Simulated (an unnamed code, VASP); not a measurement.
# Te2W in two plane-wave programs, part 2 of 2

Wanted: the spread between two codes on one cell, functional and k mesh. The cell is taken from a series of runs on this material, whose earlier steps may have relaxed, scaled, displaced or heated it; both programs get it as it stands.

VASP 6.6.1 and the unnamed code.

So far: Set-up; VASP: zone-centre phonons, LDA.

## Step 3: unnamed code: zone-centre phonons, LDA

Level of this step: the unnamed code beside VASP: Kohn-Sham DFT, plane waves, LDA (unnamed code).

The unnamed code runs on its PAW soft_1 files.

The same cell, functional (in two slightly different forms), mesh and smearing now go to the unnamed code, which takes its cutoff from its data sets.

The input, input.yaml:

```yaml
crystal:
  lattice:
    - [3.5509612907, 0.0, 0.0]
    - [-1.7754806453, 2.9569448899, 0.0]
    - [0.0, 0.0, 30.424]
  atoms:
    - { symbol: W, position: [0.0, 0.0, 0.328687878] }
    - { symbol: Te, position: [0.3377525019, 0.6755050038, 0.3885869598] }
    - { symbol: Te, position: [0.6622474981, 0.3244949962, 0.2687887962] }
  periodic: [true, true, false]
kpoints:
  mp_grid: { grid: [15, 15, 1] }
hamiltonian:
  xc: lda
  pseudopotentials: { kind: paw, paw: { folder: soft_1 }, xc_functional: pbe }
scf:
  occupations: { method: methfessel_paxton, width: 0.2 }
output:
  eigenvalues: true
phonons:
  method: dfpt
```

Started as:

```console
dft run input.yaml --threads 4 --pin off --max-ram 16384MiB --backend cpu --events-out ev --progress --plain --runs-dir out
```

Numbers of over 12 decimals in the logs are rounded to 6 here.

The log of the run:

```text
Warning: crystal.symmetry: narrowed to the stabiliser of the run's FFT grids — unitary ops 4 → 2. A phonons.method: dfpt run fills in the rows of the dynamical matrix that it does not solve by its symmetry operations, which is exact only for operations that map its FFT grids onto themselves: filled in by any other, the frequencies could depend on the order in which like atoms are typed, or, by more than the grids' own error, on where the crystal sits among the grids' points. Excluded: 2 operations. The run can therefore solve more perturbations, solve them on more k-points, or both, and cost more. [rest of the remark cut]
Engine: dft, aarch64-unknown-linux-gnu
Pseudopotentials: kind: paw
Pseudopotential: W, paw, valence charge 14, recommended cutoff 420 eV (normal), soft_1/W.paw
Pseudopotential: Te, paw, valence charge 16, recommended cutoff 420 eV (normal), soft_1/Te.paw
Functional definition: SPW92
  exchange = slater_x
  correlation = pw_c
Crystal: 3 atoms, lattice volume = 319.452 Å³
Basis set: ecut = 420 eV, 6221 PW (Γ), exchange–correlation on 48×48×432 points (8 copies of the dense FFT grid, shifted against one another)
Bands: 28, of which v1, the nominal top of the filled ones, is band 23 counted from 1 (22 counted from 0)
Symmetry: 4 space group operations
k-points: 64 of 225 (irreducible under 2 space group operations, time reversal used)
Non-local potential: W, projectors of the file, l = 0: 3, l = 1: 2, l = 2: 2, l = 3: 1
Non-local potential: Te, projectors of the file, l = 0: 2, l = 1: 2, l = 2: 2, l = 3: 1
PAW form: soft (Blöchl's): semilocal exchange-correlation on the pseudo side does not see the compensation charge
PAW frozen core: W, regenerated for the run's functional, and the local potential with it (the file was generated under x = pbe(κ = 0.804, μ = 0.219515), c = pbe(β = 0.066725))
PAW frozen core: Te, regenerated for the run's functional, and the local potential with it (the file was generated under x = pbe(κ = 0.804, μ = 0.219515), c = pbe(β = 0.066725))
PAW one-centre angular grid: W, 590 points (default); XC on 64 Gauss nodes
PAW one-centre angular grid: Te, 590 points (default); XC on 64 Gauss nodes
Initial density: superposition of atomic densities (neutral atoms: chi_scale 0, normalization atom)
Initial wavefunctions: pseudopotential atomic-orbital guess
Functional: x = slater, c = lda
SCF iter   1: F=—  HF=-23785.302714 eV  |F-HF|=—  |Δ(HF+E_count)|=         —  Δρ=1.45e-2  dr2=3.13e0  ethr=3.10e-3  ⟨swp⟩=15.5  Hψ=14087  notcnv=0
preconditioner: auto → LDOS  [metal: Δε(μ)=0.059 eV  Ē_g=7.722 eV  σ=0.200 eV  W_gap=0.25  n_scr=18 (ndim 8)  ℏωp=8.8 eV  f_vac=0.738  D(μ)=0.67/eV (n_scr^D=4)  β→1.0]
SCF iter   2: F=—  HF=-23785.982116 eV  |F-HF|=—  |Δ(HF+E_count)|=   6.79e-1  S|Δr|=    0.00e0  Δρ=2.15e-2  dr2=9.73e0  ethr=3.10e-3  ⟨swp⟩=5.6  Hψ=5643  notcnv=0  defer=2  recentre
SCF iter   3: F=—  HF=-23784.814749 eV  |F-HF|=—  |Δ(HF+E_count)|=    1.17e0  S|Δr|=    0.00e0  Δρ=4.90e-3  dr2=3.35e-1  ethr=3.10e-3  ⟨swp⟩=5.2  Hψ=5704  notcnv=0  defer=5
SCF iter   4: F=—  HF=-23784.763338 eV  |F-HF|=—  |Δ(HF+E_count)|=   5.14e-2  S|Δr|=    0.00e0  Δρ=5.44e-4  dr2=1.20e-3  ethr=7.29e-4  ⟨swp⟩=2.7  Hψ=3123  notcnv=0  defer=6
SCF iter   5: F=—  HF=-23784.762235 eV  |F-HF|=—  |Δ(HF+E_count)|=   1.10e-3  S|Δr|=    0.00e0  Δρ=1.48e-4  dr2=6.76e-5  ethr=2.62e-6  ⟨swp⟩=4.6  Hψ=4870  notcnv=0  defer=6
SCF iter   6: F=—  HF=-23784.762222 eV  |F-HF|=—  |Δ(HF+E_count)|=   1.27e-5  S|Δr|=    0.00e0  Δρ=4.04e-5  dr2=3.64e-6  ethr=1.47e-7  ⟨swp⟩=3.3  Hψ=3978  notcnv=0  defer=6
SCF iter   7: F=—  HF=-23784.762304 eV  |F-HF|=—  |Δ(HF+E_count)|=   8.22e-5  S|Δr|=    0.00e0  Δρ=1.75e-5  dr2=1.22e-6  ethr=7.92e-9  ⟨swp⟩=3.9  Hψ=4344  notcnv=0  defer=6
SCF iter   8: F=—  HF=-23784.762305 eV  |F-HF|=—  |Δ(HF+E_count)|=   2.27e-7  S|Δr|=    0.00e0  Δρ=2.73e-6  dr2=2.81e-8  ethr=2.66e-9  ⟨swp⟩=3.6  Hψ=4294  notcnv=0  defer=6
SCF iter   9: F=—  HF=-23784.762305 eV  |F-HF|=—  |Δ(HF+E_count)|=   3.78e-8  S|Δr|=    0.00e0  Δρ=6.45e-7  dr2=1.70e-9  ethr=6.10e-11  ⟨swp⟩=3.8  Hψ=4307  notcnv=0  defer=6
SCF iter  10: F=—  HF=-23784.762305 eV  |F-HF|=—  |Δ(HF+E_count)|=   6.12e-9  S|Δr|=    0.00e0  Δρ=1.82e-7  dr2=1.74e-10  ethr=3.69e-12  ⟨swp⟩=3.9  Hψ=4207  notcnv=0  defer=6
SCF iter  11: F=-23784.762305 eV  HF=-23784.762305 eV  |F-HF|=8.00e-11  |Δ(HF+E_count)|=   1.78e-9  S|Δr|=    0.00e0  Δρ=3.37e-8  dr2=4.72e-12  ethr=1.00e-12  ⟨swp⟩=16.2  Hψ=16923  notcnv=0
SCF 1 converged in 11 iterations: F = -23784.762305 eV  dr2 = 4.72e-12
  greatest PAW one-centre occupation: 0.999 electrons in one spin orbital (limit 2), on the W atom at site 0 (counted from 0), in its partial waves of l = 0
DFPT response loops at Γ: preconditioner auto → none (partly filled bands, converged f_vac=0.743); β = 0.50; Broyden in place of MSR1
SCF converged after 11 iterations
Stability not checked: this state was not tested for a lower state beside it, because cold or Methfessel-Paxton smearing, or corrected tetrahedra, fill the levels in a way that the test cannot read (fill_not_monotonic; see scf.lower_state_search)
Free energy (F): -23784.762305 eV
Harris-Foulkes:  -23784.762305 eV  (|F-HF|=8.00e-11)
Internal energy: -23784.763996 eV  (E = F + TS)
E sigma→0 (E₀):  -23784.762727 eV
Entropy (-TS):   0.001691 eV (0.564 meV/atom)
Fermi energy:    -4.232486 eV
--- Per-component energies (eV) ---
  E_band       = -1417.751814
  E_kinetic    = 772.170566
  E_local      = -108665.007181  (includes V_loc(G=0)·N_el)
  E_nonlocal   = 125.151241
  E_hartree    = 53877.023111
  E_xc         = -510.070102
  E_vxc        = -437.042324  (∫ρ·V_xc dr)
  E_paw        = -17363.950207  (= ΣΔE_a)
  E_vpaw       = -967.070380  (= ΣTr[D̂ρ^β])
  E_aug_tail   = 0.000289  (compensation charges beyond the density's cutoff)
  E_ewald      = 47978.277753
  E_core_change = 1.640534  (= ΣΔE_core)
  E_smearing   = 0.001691  (= −TS)
  E_closure    = 0.000000  (closes the sum)
  Σ components = -23784.762305   (vs F -23784.762305, Δ=0.00e0)
--- Band table (eV; the first three rows and the last of 64) ---
  k-point 0: bands = [... 19 lower, -6.9064, -5.6431, -5.1939, -4.8655, -3.2482, -2.8896, -0.9000 (-0.9009°), -0.5356, ... 1 higher]
  k-point 1: bands = [... 19 lower, -6.6799, -5.6622, -5.3288, -5.0056, -3.1994, -3.1777, -0.8813, -0.7201, ... 1 higher]
  k-point 2: bands = [... 19 lower, -6.5292, -5.9300, -5.6086, -5.3057, -3.6362, -3.0876, -1.6414 (-1.6414°), -0.8873, ... 1 higher]
  k-point 63: bands = [... 19 lower, -8.0964, -7.9172, -6.9627, -4.4970, -4.0600, -3.1578, -2.6774, -0.8984, ... 1 higher]
  ° read free of the cell's end (the report's vacuum.weakly_bound_levels)
--- Phonons (Γ-DFPT): 9 representative perturbations + reference, on 64 of 225 k-points (Σ response iterations 35) ---
  ASR residual: 7.046e-5 → 0.000e0 eV/Å²; symmetrization residual: 2.208e-5 eV/Å²
  The last average, over the group as it would stand without the narrowing to the FFT grids, took up to 5.037e-6 eV/Å² of the zone centre's force constants
  ASR residual per site (eV/Å²): 7.05e-5 9.03e-6 1.25e-5
  Γ frequencies (cm⁻¹): 0.00 0.00 0.00 117.91 119.73 144.90 153.96 166.89 218.41
  non-analytic LO–TO correction: not included (Born effective charges unavailable; polar crystals: no LO–TO splitting at Γ)
```

The job ended after 2.2 min (4 threads of Arm Neoverse V2, shared host; peak memory 1.9 GiB).

## Step 4: Differences

Known differences besides the potentials themselves: the two LDA forms differ slightly; the unnamed code cuts the interaction across the vacuum, VASP repeats the sheet with a dipole correction (LDIPOL); the data sets hold 46 valence electrons in the unnamed code (on its PAW soft_1 files) and 18 in VASP; the cutoff is 420 eV in the unnamed code and 600 eV in VASP; VASP's log shows a relativistic correction to its local exchange, the unnamed code's none. Total energies have different zeros and are not compared.

Compared:

```tsv
quantity	unnamed code	VASP	difference
frequency 1 of the sorted lists (cm⁻¹)	0.0	-26.9	+26.9
```

That frequency is where the two lists differ most. Here are all the zone-centre modes by rising frequency (cm⁻¹; imaginary ones negative). Three are rigid translations and should lie at zero:

```tsv
program	modes
unnamed code	0.0, 0.0, 0.0, 117.9, 119.7, 144.9, 154.0, 166.9, 218.4
VASP	-26.9, 0.0, 0.0, 117.9, 119.7, 144.2, 153.3, 168.3, 224.4
```

Not compared: the zone-centre modes one by one (VASP has an acoustic mode far from zero). Where the cell holds vacuum, a pressure given here is an average over it and none of the material.

## Step 5: Outcome

```
difference in frequency 1 of the sorted lists (zone-centre phonons, LDA) : 27 cm⁻¹
```

**Reading.** The difference in frequency 1 of the sorted lists is 27 cm⁻¹ (zone-centre phonons, LDA). The data sets hold unlike numbers of valence electrons (46 in the unnamed code and 18 in VASP), so part of the differences may come from the potentials. What causes the difference of the zone-centre phonons, LDA pair stays open here. How closely two codes agree says nothing of how well the functional describes the real material.

## A fault in the set-up: the dipole correction in a response run

The run discussed here is from an earlier part, so its input isn't shown above.

The input of VASP's phonon run of Te2W at LDA combines linear response (IBRION = 8) with the dipole correction (LDIPOL). VASP doesn't warn of that, but in this version the combination can spoil the modes that move atoms along the normal. The modes show it: a free slab can be moved in any direction at no cost, so three of them must be zero, yet only two lie within 10 cm⁻¹ of zero.

The rerun leaves the dipole correction out. Changes to INCAR:

```diff
-LDIPOL = .TRUE.
-IDIPOL = 3
-DIPOL = 0.5 0.5 0.329
-LVHAR = .TRUE.
-KPAR = 2
+KPAR = 8
```

KPAR shares the k points among the ranks. The runs of the test:

| run | LDIPOL |
| --- | --- |
| first run | on |
| rerun | off |
| finite displacements | on |

The modes in cm⁻¹, with imaginary ones negative and each column sorted, so that a row need not be the same vibration throughout:

| no. | first run | rerun | finite displacements | unnamed code, unchanged |
| --- | --- | --- | --- | --- |
| 1 | -26.9 | 0.0 | 0.0 | 0.0 |
| 2 | 0.0 | 0.0 | 0.0 | 0.0 |
| 3 | 0.0 | 0.0 | 0.0 | 0.0 |
| 4 | 117.9 | 117.9 | 117.9 | 117.9 |
| 5 | 119.7 | 119.7 | 119.7 | 119.7 |
| 6 | 144.2 | 144.2 | 144.2 | 144.9 |
| 7 | 153.3 | 153.2 | 153.2 | 154.0 |
| 8 | 168.3 | 168.3 | 168.3 | 166.9 |
| 9 | 224.4 | 218.1 | 218.0 | 218.4 |

Finite displacements (IBRION = 6) are an independent check, and do work with the dipole correction. Row by row, the rerun and that check differ by at most 0.1 cm⁻¹. The first run was on 2 MPI ranks of Intel Xeon Platinum 8488C (Sapphire Rapids), shared host. The new runs used another build of VASP 6.6.1, on 8 MPI ranks of AMD EPYC (Zen 3) in a virtual machine, shared host.

Row by row, the first run and the rerun differ most at no. 1 (-26.9 against 0.0 cm⁻¹) and no. 9 (224.4 against 218.1 cm⁻¹). Row by row, the rerun and the unnamed code differ by at most 1.4 cm⁻¹. These values supersede the first ones. Other numbers and conclusions above still rest on the first settings, and may be off too.

[Lines on the potential files, build, host, timing and source positions are cut from VASP's logs without a mark.]

[Logs are printed without paths, hosts, clocks, repeated set-up lines and the standing remarks that a program may print on its own settings, such as how far it seeks lower states.]

[Hosts, paths, dates, database ids (printed as entryN), source tags and the programs' standing remarks are cut or masked in the printed files.]

[VASP runs that did not converge can be left out without a line of their own.]
